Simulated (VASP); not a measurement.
# CdS (Fm-3m) in VASP: G0W0 quasiparticle levels with PBE

Aim: the G0W0 quasiparticle levels of CdS with PBE.

Everything below comes from runs of VASP 6.6.1. Logs are shortened: lines on timing, memory, paths and dates and some standing lists are left out, and cuts for length are marked.

### 1 The cell of the first run

The structure is cubic, space group Fm-3m (No. 225). Conventional cell: a = 5.454 Å, b = 5.454 Å, c = 5.454 Å, α = 90.00°, β = 90.00°, γ = 90.00°. Within 3.6 Å of Cd (site symmetry m-3m) lie 6 S at 2.73 Å. S (site symmetry m-3m) has 6 Cd at 2.73 Å within 3.6 Å.

### 2 G0W0 quasiparticle levels, PBE

Input file POSCAR:

```
CdS
1.0
    0.0000000000      2.7267765504      2.7267765504
    2.7267765504      0.0000000000      2.7267765504
    2.7267765504      2.7267765504      0.0000000000
Cd S
1 1
Direct
    0.0000000000      0.0000000000      0.0000000000
    0.5000000000      0.5000000000      0.5000000000
```

Input file INCAR.step1:

```
SYSTEM = CdS
ALGO = Normal
EDIFF = 1E-8
ENCUT = 500
GGA = PE
ISMEAR = 0
LASPH = .TRUE.
LCHARG = .FALSE.
LREAL = .FALSE.
LWAVE = .TRUE.
NELM = 80
PREC = Accurate
SIGMA = 0.01
```

Input file INCAR.step2:

```
SYSTEM = CdS
ALGO = Exact
EDIFF = 1E-8
ENCUT = 500
GGA = PE
ISMEAR = 0
ISTART = 1
LASPH = .TRUE.
LCHARG = .FALSE.
LOPTICS = .TRUE.
LREAL = .FALSE.
LWAVE = .TRUE.
NBANDS = 231
NELM = 1
PREC = Accurate
SIGMA = 0.01
```

Input file INCAR.step3:

```
SYSTEM = CdS
ALGO = EVGW0
EDIFF = 1E-8
ENCUT = 500
ENCUTGW = 180.0
GGA = PE
ISMEAR = 0
ISTART = 1
LASPH = .TRUE.
LCHARG = .FALSE.
LREAL = .FALSE.
LWAVE = .FALSE.
NBANDS = 231
NBANDSGW = 17
NELMGW = 1
NOMEGA = 96
OMEGAMAX = 20
PREC = Accurate
PRECFOCK = Fast
SIGMA = 0.01
```

Input file KPOINTS:

```
k-points
0
G
  6 6 6
  0 0 0
```

Potentials or basis: VASP PAW PBE potentials, release 64 (Cd_GW, S_GW).

On the command line:

```bash
cat potpaw_PBE.64/Cd_GW/POTCAR potpaw_PBE.64/S_GW/POTCAR > POTCAR
cp INCAR.step1 INCAR
mpirun -np 1 vasp_std > vasp.out
cp INCAR.step2 INCAR
mpirun -np 1 vasp_std > vasp.out
cp INCAR.step3 INCAR
mpirun -np 1 vasp_std > vasp.out
```

OUTCAR:

```text
SYSTEM = CdS
   EDIFF = 1E-8
   ENCUT = 500
   ENCUTGW = 180.0
   GGA = PE
   ISMEAR = 0
   ISTART = 1
   LASPH = .TRUE.
   LREAL = .FALSE.
   NELMGW = 1
   PREC = Accurate
   PRECFOCK = Fast

 ion  position               nearest neighbor table
   1  0.000  0.000  0.000-   2 2.73   2 2.73   2 2.73   2 2.73   2 2.73   2 2.73
   2  0.500  0.500  0.500-   1 2.73   1 2.73   1 2.73   1 2.73   1 2.73   1 2.73

  LATTYP: Found a face centered cubic cell.
 ALAT       =     5.4535531008

  Lattice vectors:

 A1 = (   0.0000000000,   2.7267765504,   2.7267765504)
 A2 = (   2.7267765504,   0.0000000000,   2.7267765504)
 A3 = (   2.7267765504,   2.7267765504,   0.0000000000)

Analysis of symmetry for initial positions (statically):
=====================================================================
 Subroutine PRICEL returns:
 Original cell was already a primitive cell.

 Routine SETGRP: Setting up the symmetry group for a
 face centered cubic supercell.

 Subroutine GETGRP returns: Found 48 space group operations
 (whereof 48 operations were pure point group operations)
 out of a pool of 48 trial point group operations.

The static configuration has the point symmetry O_h .

Analysis of symmetry for dynamics (positions and initial velocities):
=====================================================================
 Subroutine PRICEL returns:
 Original cell was already a primitive cell.

 Routine SETGRP: Setting up the symmetry group for a
 face centered cubic supercell.

 Subroutine GETGRP returns: Found 48 space group operations
 (whereof 48 operations were pure point group operations)
 out of a pool of 48 trial point group operations.

The dynamic configuration has the point symmetry O_h .

 Subroutine INISYM returns: Found 48 space group operations
 (whereof 48 operations are pure point group operations),
 and found     1 'primitive' translations

----------------------------------------------------------------------------------------

                                     Primitive cell

  volume of cell :      40.5489

  direct lattice vectors                    reciprocal lattice vectors
     0.000000000  2.726776550  2.726776550    -0.183366694  0.183366694  0.183366694
     2.726776550  0.000000000  2.726776550     0.183366694 -0.183366694  0.183366694
     2.726776550  2.726776550  0.000000000     0.183366694  0.183366694 -0.183366694

  length of vectors
     3.856244379  3.856244379  3.856244379     0.317600430  0.317600430  0.317600430

  position of ions in fractional coordinates (direct lattice)
     0.000000000  0.000000000  0.000000000
     0.500000000  0.500000000  0.500000000

  ion indices of the primitive-cell ions
   primitive index   ion index
                 1           1
                 2           2

----------------------------------------------------------------------------------------

 KPOINTS: k-points

Automatic generation of k-mesh.
 Grid dimensions read from file:
 generate k-points for:    6    6    6

 Generating k-lattice:

  Cartesian coordinates                     Fractional coordinates (reciprocal lattice)
    -0.030561116  0.030561116  0.030561116     0.166666667  0.000000000  0.000000000
     0.030561116 -0.030561116  0.030561116     0.000000000  0.166666667  0.000000000
     0.030561116  0.030561116 -0.030561116     0.000000000  0.000000000  0.166666667

  Length of vectors
     0.052933405  0.052933405  0.052933405

  Shift w.r.t. Gamma in fractional coordinates (k-lattice)
     0.000000000  0.000000000  0.000000000

 Subroutine IBZKPT returns following result:
 ===========================================

 Found     16 irreducible k-points:

 Following reciprocal coordinates:
            Coordinates               Weight
  0.000000  0.000000  0.000000      1.000000
  0.166667  0.000000  0.000000      8.000000
  0.333333  0.000000  0.000000      8.000000
  0.500000  0.000000  0.000000      4.000000
  0.166667  0.166667  0.000000      6.000000
  0.333333  0.166667  0.000000     24.000000
[... 8 lines left out ...]
 -0.333333  0.333333  0.166667     24.000000
 -0.333333  0.500000  0.166667     12.000000
   k-points           NKPTS =     16   k-points in BZ     NKDIM =    216   number of bands    NBANDS=    231
   number of dos      NEDOS =    301   number of ions     NIONS =      2
   total plane-waves  NPLWV =  21952
   dimension x,y,z NGX =    28 NGY =   28 NGZ =   28
   dimension x,y,z NGXF=    56 NGYF=   56 NGZF=   56
   ions per type =               1   1
   NGX,Y,Z   is equivalent  to a cutoff of  12.07, 12.07, 12.07 a.u.
   NGXF,Y,Z  is equivalent  to a cutoff of  24.14, 24.14, 24.14 a.u.
 SYSTEM =  CdS
   PREC   = accura    normal or accurate (medium, high low for compatibility)
   ISTART =      1    job   : 0-new  1-cont  2-samecut
   ICHARG =      0    charge: 1-file 2-atom 10-const
   ISPIN  =      1    spin polarized calculation?
   LNONCOLLINEAR =      F non collinear calculations
   LSORBIT =      F    spin-orbit coupling
   LASPH  =      T    aspherical Exc in radial PAW
   ENCUT  =  500.0 eV  36.75 Ry    6.06 a.u.   7.03  7.03  7.03*2*pi/ulx,y,z
   NELM   =     60;   NELMIN=  2; NELMDL=  0     # of ELM steps
   EDIFF  = 0.1E-07   stopping-criterion for ELM
   LREAL  =      F    real-space projection
   EDIFFG = 0.1E-06   stopping-criterion for IOM
   NSW    =      0    number of steps for IOM
   IBRION =     -1    ionic relax: 0-MD 1-quasi-New 2-CG
   NFREE  =      0    steps in history (QN), initial steepest desc. (CG)
   ISIF   =      0    stress and relaxation
   ISYM   =      3    0-nonsym 1-usesym 2-fastsym
   POTIM  = 0.5000    time-step for ionic-motion
   TEBEG  =    0.0;   TEEND  =   0.0 temperature during run
   PSTRESS=    0.0 pullay stress
   NELECT =      18.0000    total number of electrons
   NUPDOWN=      -1.0000    fix difference up-down
   EMIN   =  10.00;   EMAX   =-10.00  energy-range for DOS
   EFERMI =   0.00;   METHOD = LEGACY
   ISMEAR =     0;   SIGMA  =   0.01  broadening in eV -4-tet -1-fermi 0-gaus
   EFERMI_NEDOS =   21; number of points for ismear=-14 and -15
   IALGO  =     38    algorithm
   IMIX   =      4    mixing-type and parameters
     AMIX     =   0.40;   BMIX     =  1.00
     AMIX_MAG =   1.60;   BMIX_MAG =  1.00
  volume/ion in A,a.u.               =      20.27       136.82
  Fermi-wavevector in a.u.,A,eV,Ry     =   1.248838  2.359962 21.219598  1.559596
  Thomas-Fermi vector in A             =   2.382906
   LORBIT       =      0    0 simple, 1 ext, 2 COOP (PROOUT), +10 PAW based schemes
   GGA     = PE    functional components
   LHFCALC =     T    Hartree Fock is set to
   PRECFOCK=fast      Normal, Fast or Accurate (Low or Medium for compatibility)
   ENCUT4O =  -1.0   cutoff for four orbital integrals eV
   NKREDX  =     1    reduce k-point grid by
   NKREDY  =     1    reduce k-point grid by
   NKREDZ  =     1    reduce k-point grid by
   AEXX    =    1.0000 exact exchange contribution
   HFSCREEN=    0.0000 screening length (either q_TF or 0.3 A-1)
   HFSCREENC=   0.0000 screening length for correlation (either q_TF or 0.3 A-1)
   ENCUTFOCK=  -1.0 apply spherical cutoff to Coloumb kernel
   IVDW    =     0    specifies the selected vdW correction
   LEPSILON=     F    determine dielectric tensor
   LRPA    =     F    only Hartree local field effects (RPA)
   LRPAFORCE           =     F    calculate RPA forces
   ENCUTGW             = 180.0    cutoff for response function in eV
   ENCUTGWSOFT         = 144.0    soft cutoff for Coulomb kernel in GW response function in eV
   ENCUTLF             =  -1.0    cutoff for local field effects
   NELMGW              =     1    number of iterations in solving QP/BSE equation
   NELMHF              =     1    number of iterations in the inner HF iteration
   NKREDLFX            =     1    NKREDLFY  =   1   NKREDLFZ  =   1
 non-spin polarized calculation
 Gauss-broadening in eV      SIGMA  =   0.01
  energy-cutoff  :      500.00
  volume of cell :       40.55
 maximum number of plane-waves:      1056
  NGX = 16; NGY = 16; NGZ = 16
   NGX = 13   NGY = 13   NGZ = 13
 maximum number of plane-waves:       229

 QP shifts <psi_nk| G(iteration)W_0 |psi_nk>: iteration 1
 for sc-GW calculations column KS-energies equals QP-energies in previous step
 and V_xc(KS)=  KS-energies - (<T + V_ion + V_H > + <T+V_H+V_ion>^1  + <V_x>^1)

 k-point   1 :       0.0000    0.0000    0.0000
  band No.  KS-energies  QP-energies   sigma(KS)   V_xc(KS)     V^pw_x(r,r')   Z            occupation Imag(sigma)

      1      -8.2189      -8.6375     -13.3787     -12.7042     -20.7152       0.6206       2.0000       1.1037
      2      -2.9958      -4.9312     -18.1308     -15.4197     -23.2087       0.7139       2.0000       0.1577
      3      -2.9958      -4.9312     -18.1308     -15.4197     -23.2087       0.7139       2.0000       0.1577
      4      -2.9958      -4.9312     -18.1308     -15.4197     -23.2087       0.7139       2.0000       0.1577
      5      -2.9958      -4.9312     -18.1308     -15.4197     -23.2087       0.7139       2.0000       0.1577
      6      -2.9958      -4.9312     -18.1308     -15.4197     -23.2087       0.7139       2.0000       0.1577
[... 9 lines left out ...]
     16      16.1377      16.2502     -10.1286     -10.2796      -3.7485       0.7454       0.0000      -0.4033
     17      16.1377      16.2502     -10.1286     -10.2796      -3.7485       0.7454       0.0000      -0.4033

 k-point   2 :       0.1667    0.0000    0.0000
  band No.  KS-energies  QP-energies   sigma(KS)   V_xc(KS)     V^pw_x(r,r')   Z            occupation Imag(sigma)

      1      -7.9820      -8.4066     -13.4918     -12.8258     -20.7586       0.6377       2.0000       1.0935
      2      -3.0785      -4.9855     -18.0687     -15.3915     -23.2246       0.7123       2.0000       0.1930
      3      -3.0785      -4.9855     -18.0687     -15.3915     -23.2246       0.7123       2.0000       0.1930
      4      -3.0251      -4.9471     -17.9908     -15.2922     -23.0187       0.7123       2.0000       0.1389
      5      -2.9443      -4.8858     -18.1586     -15.4380     -23.2011       0.7136       2.0000       0.1407
      6      -2.9443      -4.8858     -18.1586     -15.4380     -23.2011       0.7136       2.0000       0.1407
[... 9 lines left out ...]
     16      15.6333      15.6299      -9.2673      -9.2628      -3.2814       0.7621       0.0000      -0.3238
     17      18.4178      18.3718      -8.8970      -8.8367      -2.9096       0.7651       0.0000      -0.4027

 k-point   3 :       0.3333    0.0000    0.0000
  band No.  KS-energies  QP-energies   sigma(KS)   V_xc(KS)     V^pw_x(r,r')   Z            occupation Imag(sigma)
[... 253 lines left out ...]
      1      -7.1275      -7.5973     -14.3779     -13.6508     -21.4305       0.6461       2.0000       0.9109
      2      -3.1904      -5.0354     -17.8116     -15.2035     -22.9997       0.7074       2.0000       0.2094
      3      -3.0333      -4.9231     -17.8143     -15.1608     -22.8478       0.7122       2.0000       0.1618
      4      -3.0032      -4.8960     -17.8701     -15.2139     -22.9005       0.7126       2.0000       0.1564
      5      -2.7548      -4.7217     -18.3659     -15.6225     -23.3921       0.7170       2.0000       0.1340
      6      -2.4914      -4.3068     -18.1547     -15.6284     -23.2354       0.7186       2.0000       0.2077
[... 9 lines left out ...]
     16      19.1541      19.4179     -11.0081     -11.3593      -4.4357       0.7513       0.0000      -0.5695
     17      20.8344      20.9228      -9.8605      -9.9754      -3.3156       0.7698       0.0000      -0.6843

 k-point  16 :      -0.3333    0.5000    0.1667
  band No.  KS-energies  QP-energies   sigma(KS)   V_xc(KS)     V^pw_x(r,r')   Z            occupation Imag(sigma)

      1      -7.1887      -7.6895     -14.4677     -13.6907     -21.5293       0.6446       2.0000       0.8923
      2      -3.0867      -4.9929     -17.8433     -15.1643     -22.8640       0.7115       2.0000       0.1419
      3      -3.0666      -4.9477     -18.0252     -15.3803     -23.2141       0.7112       2.0000       0.2084
      4      -2.8766      -4.8076     -18.0879     -15.3876     -23.1053       0.7151       2.0000       0.1445
      5      -2.7172      -4.6902     -18.4127     -15.6652     -23.4392       0.7181       2.0000       0.1328
      6      -2.1698      -3.9530     -18.2925     -15.8279     -23.3322       0.7235       2.0000       0.2115
[... 9 lines left out ...]
     16      19.0348      19.3247     -11.1866     -11.5810      -4.5575       0.7351       0.0000      -0.5075
     17      20.2461      20.5617     -11.5131     -11.9250      -4.8478       0.7665       0.0000      -0.7403
```

Wall time 63 min (1 thread of Intel Xeon 8259CL, shared host); peak memory 1.4 GiB.

Results:

| Quantity | Value |
| --- | --- |
| Quasiparticle gap | 0.94 eV |
| Least direct quasiparticle gap | 2.38 eV |
| Band gap of the starting levels on the mesh | 0.25 eV |
| Least direct gap of the starting levels on the mesh | 1.74 eV |

Caveat: screening cutoff and mesh are small and nothing is extrapolated, so the quasiparticle values aren't converged; the structure was generated, so it needn't be the stable form of CdS.

Refining the calculation:

The output of the VASP run above holds a warning:

```
Automatic setting of frequency mesh for GW failed. Frequency mesh
properly not suitable for determining QP energies. Consider
increasing number of kpoints.
```

The frequency grid, with NOMEGA = 96 and OMEGAMAX = 20, is too coarse for a Kohn–Sham gap of 0.25 eV. The warning speaks of k-points, but it appears when OMEGAMAX/NOMEGA is more than about half the Kohn–Sham gap, and a denser frequency grid ends it on the same k mesh.

So the calculation was run again with this line in the INCAR, and nothing else changed:

```
NOMEGA = 192
```

The warning no longer appears. A third run, with NOMEGA = 288, tests whether that is enough.

|  | first run | second run | third run |
| --- | --- | --- | --- |
| quasiparticle gap (eV) | 0.94 | 0.94 | 0.95 |
| least direct quasiparticle gap (eV) | 2.38 | 2.38 | 2.38 |

Here the coarse grid did little harm: the three values of the gap lie within 0.01 eV, and the direct gap doesn't move. That could only be known by checking. The k mesh, the bands and the response cutoff are unchanged, so this says nothing about their convergence.

All runs used VASP 6.6.1, the later ones in a build with local bug fixes that don't change this comparison. The second took 48 min on one core of an Intel Xeon Platinum 8375C, on a shared host.
